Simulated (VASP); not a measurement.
## PbO2 (Plattnerite): cell size against the level of theory

Which functional gives the lattice of PbO2 (Plattnerite) as experiment finds it, and is a dearer one worth its cost? The levels: PBE, LDA, r2SCAN and PBE + D3(BJ). LASPH is on for some levels and off for others; the table marks which. The start is a cell from a database of measured crystal structures.

Program: VASP 6.6.1. Level of theory: PBE; plane waves and PAW (Pb_d, O), in the first sound run; inputs show where later runs differ. Results are calculated unless marked as measured.

**1. Starting point**

Before any relaxation, the start is as follows. Symmetry: P4_2/mnm, No. 136, tetragonal system. The conventional cell has a = 4.958 Å, b = 4.958 Å, c = 3.388 Å, α = 90.00°, β = 90.00°, γ = 90.00°. Pb has 6 O at 2.15 to 2.17 Å nearest. Nearest to O lie 3 Pb at 2.15 to 2.17 Å. Farther neighbours and most contacts between anions are not listed.

**2. Relaxation with PBE**

Properties are meant for the cell that this level of theory prefers, so cell and atoms are relaxed first (ISIF = 3) until forces and stress are small; EDIFFG sets the threshold. PBE, the usual starting point, adds the gradient of the density.

Input file INCAR:

```
SYSTEM = PbO2
PREC = Accurate
ENCUT = 560
EDIFF = 1E-06
NELM = 100
ISMEAR = -1
SIGMA = 0.05
LREAL = .FALSE.
ALGO = Normal
GGA = PE
NBANDS = 32
LORBIT = 11
LWAVE = .FALSE.
LCHARG = .FALSE.
KPAR = 2
IBRION = 2
NSW = 60
ISIF = 3
EDIFFG = -0.01
```

Input file POSCAR:

```
PbO2
1.0
    4.9577000000      0.0000000000      0.0000000000
    0.0000000000      4.9577000000      0.0000000000
    0.0000000000      0.0000000000      3.3879000000
Pb O
2 4
Direct
    0.0000000000      0.0000000000      0.0000000000
    0.5000000000      0.5000000000      0.5000000000
    0.3072000000      0.3072000000      0.0000000000
    0.1928000000      0.8072000000      0.5000000000
    0.6928000000      0.6928000000      0.0000000000
    0.8072000000      0.1928000000      0.5000000000
```

Input file KPOINTS:

```
Automatic mesh
0
Gamma
5 5 7
0 0 0
```

The projector-augmented-wave data sets are Pb_d and O (PBE family, release 64).

Launch:

```
mpirun -np 2 vasp_std
```

Output:

```text
[banner, memory and clock lines left out]
running    2 mpi-ranks, on    1 nodes
 distrk:  each k-point on    1 cores,    2 groups
 distr:  one band on    1 cores,    1 groups

 POSCAR found type information on POSCAR PbO
 POSCAR found :  2 types and       6 ions
 LDA part: xc-table for (Slater+PW92), standard interpolation
 POSCAR, INCAR and KPOINTS ok, starting setup
 FFT: planning ... GRIDC
 FFT: planning ... GRID_SOFT
 FFT: planning ... GRID
 WAVECAR not read
 entering main loop
       N       E                     dE             d eps       ncg     rms          rms(c)
DAV:   1     0.709670271767E+03    0.70967E+03   -0.27512E+04  1536   0.210E+03
DAV:   2     0.562925865264E+02   -0.65338E+03   -0.62662E+03  1712   0.560E+02
DAV:   3    -0.336797677823E+02   -0.89972E+02   -0.88510E+02  1976   0.227E+02
DAV:   4    -0.373784063062E+02   -0.36986E+01   -0.36878E+01  1824   0.494E+01
DAV:   5    -0.375407183995E+02   -0.16231E+00   -0.16228E+00  2120   0.988E+00    0.142E+01
DAV:   6    -0.316980724158E+02    0.58426E+01   -0.23444E+01  2376   0.567E+01    0.445E+00
DAV:   7    -0.317387833172E+02   -0.40711E-01   -0.17500E+00  1736   0.101E+01    0.276E+00
DAV:   8    -0.317346893707E+02    0.40939E-02   -0.44744E-01  2392   0.697E+00    0.120E+00
DAV:   9    -0.317047075609E+02    0.29982E-01   -0.11345E-01  2520   0.446E+00    0.129E-01
DAV:  10    -0.317062855541E+02   -0.15780E-02   -0.10315E-02  1760   0.587E-01    0.116E-01
DAV:  11    -0.317062661448E+02    0.19409E-04   -0.37573E-04  2408   0.198E-01    0.396E-02
DAV:  12    -0.317062560510E+02    0.10094E-04   -0.53084E-05  2344   0.645E-02    0.145E-02
DAV:  13    -0.317062518506E+02    0.42004E-05   -0.20802E-05  2176   0.592E-02    0.508E-03
DAV:  14    -0.317062526860E+02   -0.83545E-06   -0.29210E-06  1616   0.187E-02
   1 F= -.31706253E+02 E0= -.31705277E+02  d E =-.317063E+02
 curvature:   0.00 expect dE= 0.000E+00 dE for cont linesearch  0.000E+00
 trial: gam= 0.00000 g(F)=  0.874E-03 g(S)=  0.555E+00 ort = 0.000E+00 (trialstep = 0.100E+01)
 search vector abs. value=  0.556E+00
 bond charge predicted
       N       E                     dE             d eps       ncg     rms          rms(c)
DAV:   1    -0.367581219656E+02   -0.50519E+01   -0.18367E+02  1952   0.220E+02    0.140E+01
DAV:   2    -0.325460566534E+02    0.42121E+01   -0.12942E+01  1840   0.436E+01    0.439E+00
DAV:   3    -0.318046724483E+02    0.74138E+00   -0.18064E+00  2024   0.323E+01    0.116E+00
DAV:   4    -0.317676946285E+02    0.36978E-01   -0.36960E-01  2368   0.949E+00    0.326E-01
DAV:   5    -0.317682563917E+02   -0.56176E-03   -0.39010E-02  1912   0.187E+00    0.157E-01
DAV:   6    -0.317675650334E+02    0.69136E-03   -0.42859E-03  2152   0.147E+00    0.428E-02
DAV:   7    -0.317674335213E+02    0.13151E-03   -0.67963E-04  2152   0.260E-01    0.139E-02
DAV:   8    -0.317674410027E+02   -0.74814E-05   -0.30720E-05  2288   0.480E-02    0.513E-03
DAV:   9    -0.317674429144E+02   -0.19117E-05   -0.17975E-06  1400   0.106E-02    0.139E-03
DAV:  10    -0.317674436515E+02   -0.73706E-06   -0.38933E-07  1152   0.564E-03
   2 F= -.31767444E+02 E0= -.31763119E+02  d E =-.611910E-01
[...]
3 F= -.31850915E+02 E0= -.31848342E+02  d E =-.144663E+00
[...]
4 F= -.31850880E+02 E0= -.31848355E+02  d E =-.144628E+00
[...]
5 F= -.31853582E+02 E0= -.31851114E+02  d E =-.270159E-02
[...]
6 F= -.31854746E+02 E0= -.31852359E+02  d E =-.386548E-02
[...]
7 F= -.31854968E+02 E0= -.31852496E+02  d E =-.221967E-03
[...]
8 F= -.31854971E+02 E0= -.31852509E+02  d E =-.224924E-03
 curvature:  -0.54 expect dE=-0.869E-04 dE for cont linesearch -0.736E-08
 trial: gam= 0.32782 g(F)=  0.323E-04 g(S)=  0.128E-03 ort = 0.261E-05 (trialstep = 0.111E+01)
 search vector abs. value=  0.216E-03
 bond charge predicted
       N       E                     dE             d eps       ncg     rms          rms(c)
DAV:   1    -0.318554800697E+02   -0.50958E-03   -0.45718E-02  1704   0.194E+00    0.133E-01
DAV:   2    -0.318551978677E+02    0.28220E-03   -0.12593E-03  2336   0.378E-01    0.685E-02
DAV:   3    -0.318550801582E+02    0.11771E-03   -0.20300E-04  2080   0.236E-01    0.160E-02
DAV:   4    -0.318550791058E+02    0.10524E-05   -0.37127E-05  2432   0.494E-02    0.433E-03
DAV:   5    -0.318550795648E+02   -0.45901E-06   -0.10376E-06  1096   0.195E-02
   9 F= -.31855080E+02 E0= -.31852645E+02  d E =-.108807E-03
 trial-energy change:   -0.000109  1 .order   -0.000104   -0.000178   -0.000029
 step:   1.2834(harm=  1.3244)  dis= 0.00087  next Energy=   -31.855082 (dE=-0.111E-03)
 reached required accuracy - stopping structural energy minimisation
```

Elapsed: 4.4 min, on 2 MPI ranks of AMD EPYC 7R43, shared host; peak memory 0.42 GiB.

The logs omit lines about the potential files and the build; timing stands in the text.

OUTCAR, selected parts (step 2):

```text
ion  position               nearest neighbor table
   1  0.000  0.000  0.000-   3 2.15   5 2.15   4 2.17   6 2.17   4 2.17   6 2.17   2 3.89   2 3.89
                             2 3.89   2 3.89   2 3.89   2 3.89   2 3.89   2 3.89
   2  0.500  0.500  0.500-   4 2.15   6 2.15   5 2.17   3 2.17   3 2.17   5 2.17   1 3.89   1 3.89
                             1 3.89   1 3.89   1 3.89   1 3.89   1 3.89   1 3.89
   3  0.307  0.307  0.000-   1 2.15   2 2.17   2 2.17
   4  0.193  0.807  0.500-   2 2.15   1 2.17   1 2.17
   5  0.693  0.693  0.000-   1 2.15   2 2.17   2 2.17
   6  0.807  0.193  0.500-   2 2.15   1 2.17   1 2.17

  LATTYP: Found a simple tetragonal cell.
 ALAT       =     4.9577000000
 C/A-ratio  =     0.6833612361

 Subroutine GETGRP returns: Found 16 space group operations
 (whereof  8 operations were pure point group operations)

The static configuration has the point symmetry D_2h.
 The point group associated with its full space group is D_4h.

 Found     24 irreducible k-points:

   k-points           NKPTS =     24   k-points in BZ     NKDIM =     24   number of bands    NBANDS=     32

   dimension x,y,z NGX =    40 NGY =   40 NGZ =   28
   dimension x,y,z NGXF=    80 NGYF=   80 NGZF=   56

   ENCUT  =  560.0 eV  41.16 Ry    6.42 a.u.   9.57  9.57  6.54*2*pi/ulx,y,z

   NELECT =      52.0000    total number of electrons

 k-points in reciprocal lattice and weights: Automatic mesh
   0.00000000  0.00000000  0.00000000       0.006
   0.20000000  0.00000000  0.00000000       0.023
   0.40000000  0.00000000  0.00000000       0.023
   0.20000000  0.20000000  0.00000000       0.023
   0.40000000  0.20000000  0.00000000       0.046
   0.40000000  0.40000000  0.00000000       0.023
   0.00000000  0.00000000  0.14285714       0.011
   0.20000000  0.00000000  0.14285714       0.046
   0.40000000  0.00000000  0.14285714       0.046
[...]
0.40000000  0.20000000  0.42857143       0.091
   0.40000000  0.40000000  0.42857143       0.046

 average (electrostatic) potential at core
       1 -91.9143       2 -91.9143       3 -70.1358       4 -70.1358       5 -70.1358
       6 -70.1358

 E-fermi :   3.7802

 k-point     1 :       0.0000    0.0000    0.0000
  band No.  band energies     occupation
    ...
     23       3.0781      2.00000
     24       3.0781      2.00000
     25       3.1777      1.99999
     26       3.1777      1.99999
     27       3.8242      0.58620
     28       7.5719      0.00000
     29       9.4565      0.00000
     30       9.4565      0.00000
     31      13.2413      0.00000
     32      13.3869      0.00000

 k-point     2 :       0.2000    0.0000    0.0000
  band No.  band energies     occupation
    ...
     23       3.0644      2.00000
     24       3.0720      2.00000
     25       3.2152      1.99998
     26       3.6622      1.82746
     27       3.8290      0.54719
     28       7.2545      0.00000
     29       9.6137      0.00000
     30       9.6632      0.00000
     31      13.0771      0.00000
     32      13.6914      0.00000

 k-point     3 :       0.4000    0.0000    0.0000
  band No.  band energies     occupation
    ...
     22       2.6496      2.00000
     23       3.0520      2.00000
     24       3.0588      2.00000
     25       3.3091      1.99984
     26       3.4467      1.99747
     27       5.1054      0.00000
     28       6.3789      0.00000
     29       9.9565      0.00000
     30      10.0011      0.00000
     31      12.9736      0.00000
    ...

  Total       -0.0016553     -0.0016553     -0.0229380     -0.0000000      0.0000000      0.0000000
  in kB       -0.0297950     -0.0297950     -0.4128806     -0.0000000      0.0000000      0.0000000
  external PRESSURE =      -0.1574902 kB  Pullay stress =       0.0000000 kB

  energy-cutoff  :      560.00
  volume of cell :       89.01
      direct lattice vectors                 reciprocal lattice vectors
     5.082435574  0.000000000  0.000000000     0.196756060 -0.000000000  0.000000000
     0.000000000  5.082435574  0.000000000    -0.000000000  0.196756060  0.000000000
     0.000000000  0.000000000  3.445859683     0.000000000  0.000000000  0.290203343

 POSITION                                       TOTAL-FORCE (eV/Angst)
 -----------------------------------------------------------------------------------
      5.08244      5.08244      3.44586        -0.000000      0.000000      0.000000
      2.54122      2.54122      1.72293        -0.000000      0.000000      0.000000
      1.56523      1.56523      0.00000        -0.000670     -0.000670     -0.000000
      0.97599      4.10645      1.72293         0.000670     -0.000670      0.000000
      3.51721      3.51721      0.00000         0.000670      0.000670      0.000000
      4.10645      0.97599      1.72293        -0.000670      0.000670      0.000000
 -----------------------------------------------------------------------------------
    total drift:                               -0.000000      0.000000     -0.000000

  FREE ENERGIE OF THE ION-ELECTRON SYSTEM (eV)
  ---------------------------------------------------
  free  energy   TOTEN  =       -31.8550795648 eV

  energy  without entropy=      -31.8502113309  energy(sigma->0) =      -31.85264545

 reached required accuracy - stopping structural energy minimisation

 total charge
# of ion       s       p       d       tot
------------------------------------------
    1        1.053   0.733  10.008  11.794
    2        1.053   0.733  10.008  11.794
    3        1.579   3.364   0.000   4.943
    4        1.579   3.364   0.000   4.943
    5        1.579   3.364   0.000   4.943
    6        1.579   3.364   0.000   4.943
--------------------------------------------------
tot          8.423  14.922  20.016  43.360

[... 3 further parts left out ...]
```

CONTCAR:

```
PbO2
   1.00000000000000
     5.0824355742853591    0.0000000000000000    0.0000000000000000
     0.0000000000000000    5.0824355742853591    0.0000000000000000
     0.0000000000000000    0.0000000000000000    3.4458596831898762
  Pb              O
     2     4
Direct
     1.0000000000000000    1.0000000000000000    1.0000000000000000
     0.5000000000000000    0.5000000000000000    0.5000000000000000
     0.3079684450198364    0.3079684450198364    0.0000000000000000
     0.1920315549801635    0.8079684450198363    0.5000000000000000
     0.6920315549801637    0.6920315549801637    0.0000000000000000
     0.8079684450198363    0.1920315549801635    0.5000000000000000
```

The gap is read on the k-mesh alone, so it is an upper bound where the band edges lie off the mesh. The run keeps the 16 symmetry operations of its start, so it cannot find a distortion of lower symmetry.

The steps of the relaxation:

```tsv
step	energy less that of the first step (eV)	largest force (eV/Å)	pressure (GPa)	volume (Å³)
1	0.0000	0.0673	9.17	83.27
2	-0.0612	0.1828	-5.34	93.22
3	-0.1447	0.0977	0.05	88.64
4	-0.1446	0.0950	0.21	88.53
5	-0.1473	0.0386	0.18	88.68
6	-0.1485	0.0307	0.17	88.86
7	-0.1487	0.0095	-0.15	89.10
8	-0.1487	0.0129	-0.11	89.07
9	-0.1488	0.0009	-0.02	89.01
```

```tsv
conventional cell, symmetrised	before	after	change
a (Å)	4.958	5.082	+2.5 %
b (Å)	4.958	5.082	+2.5 %
c (Å)	3.388	3.446	+1.7 %
volume (Å³/atom)	13.88	14.84	+6.9 %
```

Final coordinates:

```
Pb O
1.0
     5.08244    0.00000    0.00000
     0.00000    5.08244    0.00000
     0.00000    0.00000    3.44586
Pb O
2 4
Cartesian
  0.0000 0.0000 0.0000
  2.5412 2.5412 1.7229
  1.5652 1.5652 0.0000
  0.9760 4.1064 1.7229
  3.5172 3.5172 0.0000
  4.1064 0.9760 1.7229
```

Numbers from this step:

```
electrons                       : 52
bands                           : 32
irreducible k-points            : 24
symmetry operations             : 16
free energy (TOTEN)             : -31.86 eV
energy at zero smearing         : -31.85 eV
Fermi energy                    : 3.780 eV
pressure                        : -0.01575 GPa
metallic                        : no
valence top at k                : 0, 0, 0.1429
conduction bottom at k          : 0, 0, 0
least direct gap at k           : 0.2, 0, 0
SCF cycles over all ionic steps : 66
gap on the k-mesh               : 0.1180 eV
least direct gap on the k-mesh  : 0.1668 eV
```

It ends with a largest force of 0.001 eV/Å and a pressure of -0.02 GPa. The volume lies +6.9 % from that of the database's start. The conventional cell has a = 5.082 and c = 3.446 Å.

**Correction: a gap that belongs to the k points**

The gap of the cell relaxation in step 2 is read on a 5×5×7 mesh. That only samples the bands. Where the band edges lie between the points the gap comes out too wide, and bands that touch or cross can seem to have a gap. VASP doesn't warn of that.

Below, "first run" is the cell relaxation in step 2. The reruns are single points on the cell at which that run ended, with a narrow smearing, on meshes that are multiples of six and so hold the zone's halves and thirds. Changes from the first run's INCAR to the rerun's:

```diff
-ISMEAR = -1
+ISMEAR = 0
-SIGMA = 0.05
+SIGMA = 0.01
-IBRION = 2
-NSW = 60
-ISIF = 3
+ISIF = 2
-EDIFFG = -0.01
```

The rerun's KPOINTS:

```
Automatic mesh
0
Gamma
12 12 18
0 0 0
```

Started by `mpirun -np 2 vasp_std`, the last run ends with:

```text
DAV:  11    -0.318616326373E+02    0.63702E-04   -0.37022E-04 28296   0.203E-01    0.500E-02
DAV:  12    -0.318616113453E+02    0.21292E-04   -0.84209E-05 20768   0.622E-02    0.122E-02
DAV:  13    -0.318616113049E+02    0.40350E-07   -0.50119E-06 22736   0.211E-02
   1 F= -.31861611E+02 E0= -.31861606E+02  d E =-.115314E-04
```

The runs side by side ("none" means an overlap, or a gap under 0.02 eV):

| run | k mesh | gap (eV) | wall time |
| --- | --- | --- | --- |
| first run | 5×5×7 | 0.118 | 4.4 min on 2 ranks |
| the same again | 5×5×7 | 0.118 | 2.1 min on 2 ranks |
| test | 12×12×12 | 0.056 | 4.2 min on 2 ranks |
| rerun | 12×12×18 | none | 3.3 min on 2 ranks |

The first run was on 2 MPI ranks of AMD EPYC 7R43 (Zen 3), shared host. The later ones used another build of VASP 6.6.1, on AMD EPYC (Zen 3 and Zen 4) in virtual machines on shared hosts, so their times compare only roughly.

The gap of 0.118 eV came from the sampling. With PBE, this cell of PbO2 has none above 0.02 eV: its bands overlap, touch or nearly touch, so at this level it is a metal or semimetal for practical purposes. Whether the real material has a gap is another question, since such functionals tend to underestimate gaps. Where the text above gives it a gap or calls it not metallic, that holds for the sampled points alone. Any other gap in this study is an upper bound in the same way, and wasn't redone in this section.

(Continued in part 2 of 2.)

[Lines on the potential files, build, host, timing and source positions are cut from VASP's logs without a mark.]

[Logs are printed without paths, hosts, clocks, repeated set-up lines and the standing remarks that a program may print on its own settings, such as how far it seeks lower states.]

[Hosts, paths, dates, database ids (printed as entryN), source tags and the programs' standing remarks are cut or masked in the printed files.]

[In band tables of VASP the shares of atoms and orbitals are scaled to a sum of 1 inside the atoms' spheres.]
